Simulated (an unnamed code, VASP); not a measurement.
# Cross-check of Mo between VASP and the unnamed code, part 3 of 3

Wanted: the spread between two codes on one cell, functional and k mesh. The cell is taken from a series of runs on this material, whose earlier steps may have relaxed, scaled, displaced or heated it; both programs get it as it stands.

VASP 6.6.1 and the unnamed code.

So far: VASP: elastic constants, LDA, pair 1; the unnamed code: elastic constants, LDA, pair 1; Differences; VASP: elastic constants, LDA, pair 2; the unnamed code: elastic constants, LDA, pair 2; Comparison.

## Step 8: VASP: elastic constants, PBEsol

Level of this step: PBEsol; plane waves and PAW (Mo_sv) (VASP).

Elastic constants are differences of stresses under small strains, so they test the stress and the mesh. The cell compared in this pair holds 15.32 Å³, against 15.00 Å³ for the pair before.

INCAR reads:

```
SYSTEM = Mo
PREC = Accurate
ENCUT = 500
EDIFF = 1E-08
NELM = 120
ISMEAR = 0
SIGMA = 0.1
LREAL = .FALSE.
ALGO = Normal
GGA = PS
NBANDS = 13
LASPH = .TRUE.
LORBIT = 11
LWAVE = .FALSE.
LCHARG = .FALSE.
ISIF = 3
IBRION = 6
NFREE = 2
POTIM = 0.015
NSW = 1
GGA_COMPAT = .FALSE.
KPAR = 2
```

POSCAR reads:

```
Mo
1.0
   -1.5644659467      1.5644659467      1.5644659467
    1.5644659467     -1.5644659467      1.5644659467
    1.5644659467      1.5644659467     -1.5644659467
Mo
1
Direct
    0.0000000000      0.0000000000      0.0000000000
```

KPOINTS reads:

```
Automatic mesh
0
Gamma
16 16 16
0 0 0
```

PAW data sets: Mo_sv (PBE family, release 64).

Run with:

```
$ mpirun -np 2 vasp_std
```

Numbers of over 12 decimals in the logs are rounded to 6 here.

Output:

```text
[banner, memory and clock lines left out]
running    2 mpi-ranks, on    1 nodes
[...]
|                                                                             |
|               ----> ADVICE to this user running VASP <----                  |
|                                                                             |
|     You enforced a specific xc type in the INCAR file but a different       |
|     [... a line on the potential file left out ...]
|     I HOPE YOU KNOW WHAT YOU ARE DOING!                                     |
|                                                                             |

 LDA part: xc-table for (Slater+PW92), standard interpolation
 POSCAR, INCAR and KPOINTS ok, starting setup
[...]
entering main loop
       N       E                     dE             d eps       ncg     rms          rms(c)
DAV:   1     0.878223634930E+02    0.87822E+02   -0.78714E+03  3802   0.107E+03
DAV:   2    -0.114262228399E+02   -0.99249E+02   -0.94909E+02  4315   0.305E+02
DAV:   3    -0.125328579039E+02   -0.11066E+01   -0.11041E+01  4195   0.321E+01
DAV:   4    -0.125353696402E+02   -0.25117E-02   -0.25117E-02  4295   0.184E+00
[...]
DAV:  11    -0.117841815945E+02   -0.21303E-06   -0.13042E-07  4375   0.389E-03    0.843E-04
DAV:  12    -0.117841815103E+02    0.84253E-07   -0.38218E-09  2415   0.706E-04    0.902E-05
DAV:  13    -0.117841815186E+02   -0.83000E-08   -0.14635E-10  2020   0.149E-04
   1 F= -.11784182E+02 E0= -.11783158E+02  d E =-.204790E-02
[... from here on, the cycles between the ionic steps are left out ...]
   2 F= -.11779620E+02 E0= -.11778451E+02  d E =-.233888E-02
   3 F= -.11777570E+02 E0= -.11776403E+02  d E =-.233576E-02
   7 F= -.11777570E+02 E0= -.11776403E+02  d E =-.233576E-02
   8 F= -.11782942E+02 E0= -.11781843E+02  d E =-.219934E-02
   9 F= -.11782942E+02 E0= -.11781843E+02  d E =-.219935E-02
  10 F= -.11782942E+02 E0= -.11781843E+02  d E =-.219934E-02
  11 F= -.11782942E+02 E0= -.11781843E+02  d E =-.219935E-02
  12 F= -.11782942E+02 E0= -.11781843E+02  d E =-.219934E-02
  13 F= -.11782942E+02 E0= -.11781843E+02  d E =-.219935E-02
  14 F= -.11784183E+02 E0= -.11783159E+02  d E =-.204790E-02
  15 F= -.11784183E+02 E0= -.11783159E+02  d E =-.204790E-02
 Finite differences progress:
  Degree of freedom:   7/  7
  Displacement:        2/  2
  Total:              14/ 14
```

Hardware: 2 MPI ranks of Intel Xeon Platinum 8488C (Sapphire Rapids), shared host.

Parts of OUTCAR (step 8):

```text
  Total        0.0562507      0.0562507      0.0562507     -0.0000000      0.0000000     -0.0000000
  in kB        5.8841025      5.8841025      5.8841025     -0.0000000      0.0000000     -0.0000000
  external PRESSURE =       5.8841025 kB  Pullay stress =       0.0000000 kB

 POSITION                                       TOTAL-FORCE (eV/Angst)
 -----------------------------------------------------------------------------------
     -0.01500      0.00000      0.00000         0.000000      0.000000     -0.000000
 -----------------------------------------------------------------------------------
    total drift:                                0.000025      0.000000      0.000000

  FREE ENERGIE OF THE ION-ELECTRON SYSTEM (eV)
  ---------------------------------------------------
  free  energy   TOTEN  =       -11.7841825550 eV

  energy  without entropy=      -11.7821346561  energy(sigma->0) =      -11.78315861

[... 1 part as in an earlier step ...]

[... 2 further parts left out ...]
[key lines of the parts left out:]
E-fermi :  12.7976
```

The PAW data sets were made with PBE, which is usual practice but a small mismatch for other functionals.

Levels, forces or a CONTCAR printed for this step are those of its last displaced cell, not of the structure at rest.

## Step 9: unnamed code: elastic constants, PBEsol

The same cell, functional, mesh and smearing now go to the unnamed code, which takes its cutoff from its data sets.

The cell is taken from a series of runs on this material, whose earlier steps may have relaxed, scaled, displaced or heated it; both programs get it as it stands.

input.yaml reads:

```yaml
crystal:
  lattice:
    - [-1.5644659467, 1.5644659467, 1.5644659467]
    - [1.5644659467, -1.5644659467, 1.5644659467]
    - [1.5644659467, 1.5644659467, -1.5644659467]
  atoms:
    - { symbol: Mo, position: [0.0, 0.0, 0.0] }
kpoints:
  mp_grid: { grid: [16, 16, 16] }
hamiltonian:
  xc: pbesol
scf:
  occupations: { method: gaussian, width: 0.1 }
output:
  forces: true
  stress: true
  eigenvalues: true
elastic:
  mode: relaxed_ion
  stencil: two_point
```

Run with:

```
$ dft run input.yaml --threads 4 --pin off --max-ram 8192MiB --backend cpu --events-out ev --progress --plain --runs-dir out
```

Output:

```text
[...]
Crystal: 1 atoms, lattice volume = 15.316 Å³
Basis set: ecut = 420 eV, 321 PW (Γ), exchange–correlation on 40×40×40 points (8 copies of the dense FFT grid, shifted against one another)
Bands: 11, of which v1, the nominal top of the filled ones, is band 7 counted from 1 (6 counted from 0)
Symmetry: 48 space group operations
[...]
k-points: 145 of 4096
[...]
2.000e-3       1.0219       -4897.4760327       5   57509    321   relax 0 steps, max|allowed force component| 0.00e0 eV/Å
[...]
δ    σ_23 (GPa)             F (eV)   n_scf  n_hpsi   n_pw
    -2.000e-3      -0.2336       -4897.4761075       7  122321    321   relax 0 steps, max|allowed force component| 0.00e0 eV/Å
     2.000e-3       0.2336       -4897.4761075       4   99131    321   relax 0 steps, max|allowed force component| 0.00e0 eV/Å
[key lines of the parts left out:]
SCF converged after 7 iterations
Free energy (F): -4897.476131 eV
Fermi energy:    21.477172 eV
P = ⅓ Tr σ = 0.0088 GPa (0.088 kbar)
```

The job ended after 4.8 s (4 threads of Arm Neoverse V2, shared host; peak memory 0.39 GiB).

## Step 10: Side by side

What differs besides the data sets and the points named for the pairs above, as far as they apply: the unnamed code makes its cores anew for this functional, VASP keeps those of its PBE data sets. Total energies have different zeros and are not compared.

The two programs side by side:

```csv
quantity,unnamed code,VASP,difference
C11 (GPa),519.0,516.8,+0.42 %
C22 (GPa),519.0,516.8,+0.42 %
C33 (GPa),519.0,516.8,+0.42 %
C12 (GPa),161.3,164.9,-2.18 %
C13 (GPa),161.3,164.9,-2.18 %
C23 (GPa),161.3,164.9,-2.18 %
C44 (GPa),116.8,115.0,+1.61 %
C55 (GPa),116.8,115.0,+1.61 %
C66 (GPa),116.8,115.0,+1.61 %
```

## Step 11: Outcome

```
difference in C11 (elastic constants, LDA, pair 1) : 28 %
difference in C44 (elastic constants, LDA, pair 2) : 707 %
difference in C12 (elastic constants, PBEsol)      : -2.2 %
```

The difference in C44 is 707 % (elastic constants, LDA, pair 2), beyond the 5 % picked in this series as the mark of a large difference. What causes the difference of the elastic constants, LDA, pair 1 pair stays open here. What causes the difference of the elastic constants, LDA, pair 2 pair stays open here; the unnamed code's own log doubts the convergence of this run. Such differences can come from data sets, numerical settings and the points named under the comparisons, not from the functional's error against experiment.

## Going back: too coarse a k mesh for elastic constants

The run discussed here is shown in an earlier part, not in this one.

The elastic constants of VASP's elastic run of Mo at LDA with a volume of 15.60 Å³ an atom come from a 2×2×2 mesh. They are small differences of stresses, which magnify any error of sampling. Where there is no gap, a strain also moves states across the Fermi level, and with few k points each crossing weighs heavily, so the shear constants above all can be far off. VASP doesn't warn of that. The tensor has a negative eigenvalue, which would make the crystal mechanically unstable.

Below, "first run" is VASP's elastic run of Mo at LDA with a volume of 15.60 Å³ an atom, whose input and log are not printed here. The reruns have denser meshes. The cell needs mending first: a single point on a 22×22×22 mesh shows a stress of up to 8.6 GPa on it. It is relaxed there (ISIF = 3; 2 runs), which takes its volume from 15.60 to 15.12 Å³ an atom, and the series runs on that cell. The relaxation frees the cell's shape and the atoms too, within their symmetry. So the new constants are those of the relaxed structure (space group No. 229), which lies 0.013 eV an atom below the first run's on that mesh, and needn't be the material's lowest. Changes from the first run's INCAR to the rerun's:

```diff
-KPAR = 2
+KPAR = 4
```

The rerun's KPOINTS:

```
Automatic mesh
0
Gamma
30 30 30
0 0 0
```

KPAR sets how the ranks divide the work, and VASP may round the number of bands up to suit it. The runs side by side:

| run | k mesh | volume (Å³/atom) | C11 (GPa) | C12 (GPa) | C44 (GPa) |
| --- | --- | --- | --- | --- | --- |
| first run | 2×2×2 | 15.60 | -3999.4 | 2346.8 | -1202.6 |
| the same again | 2×2×2 | 15.60 | -3999.4 | 2346.8 | -1202.6 |
| test | 16×16×16 | 15.12 | 530.0 | 171.4 | 109.1 |
| test | 20×20×20 | 15.12 | 506.3 | 184.6 | 104.4 |
| test | 24×24×24 | 15.12 | 511.8 | 183.2 | 106.4 |
| rerun | 30×30×30 | 15.12 | 521.0 | 177.7 | 107.2 |

The last three rows agree within 14.8 GPa, though the series still drifts, so more may remain. The first run was on 2 MPI ranks of Intel Xeon Platinum 8488C (Sapphire Rapids), shared host. The later ones used another build of VASP 6.6.1, on AMD EPYC (Zen 3 and Zen 4) in virtual machines on shared hosts.

C11 goes from -3999.4 to 521.0 GPa, C12 goes from 2346.8 to 177.7 GPa and C44 goes from -1202.6 to 107.2 GPa. The rerun's tensor is that of a stable crystal, so the instability came from the set-up. The first constants and cell are no properties of Mo. The unnamed code's run of that pair had the same setting and wasn't repeated, so the pair only shows how the two programs differ on such a set-up. The constants that this study has on 16×16×16 are from a coarser mesh than the series needed too, and shouldn't be taken as converged.

[Lines on the potential files, build, host, timing and source positions are cut from VASP's logs without a mark.]

[Logs are printed without paths, hosts, clocks, repeated set-up lines and the standing remarks that a program may print on its own settings, such as how far it seeks lower states.]

[Hosts, paths, dates, database ids (printed as entryN), source tags and the programs' standing remarks are cut or masked in the printed files.]

[VASP runs that did not converge can be left out without a line of their own.]
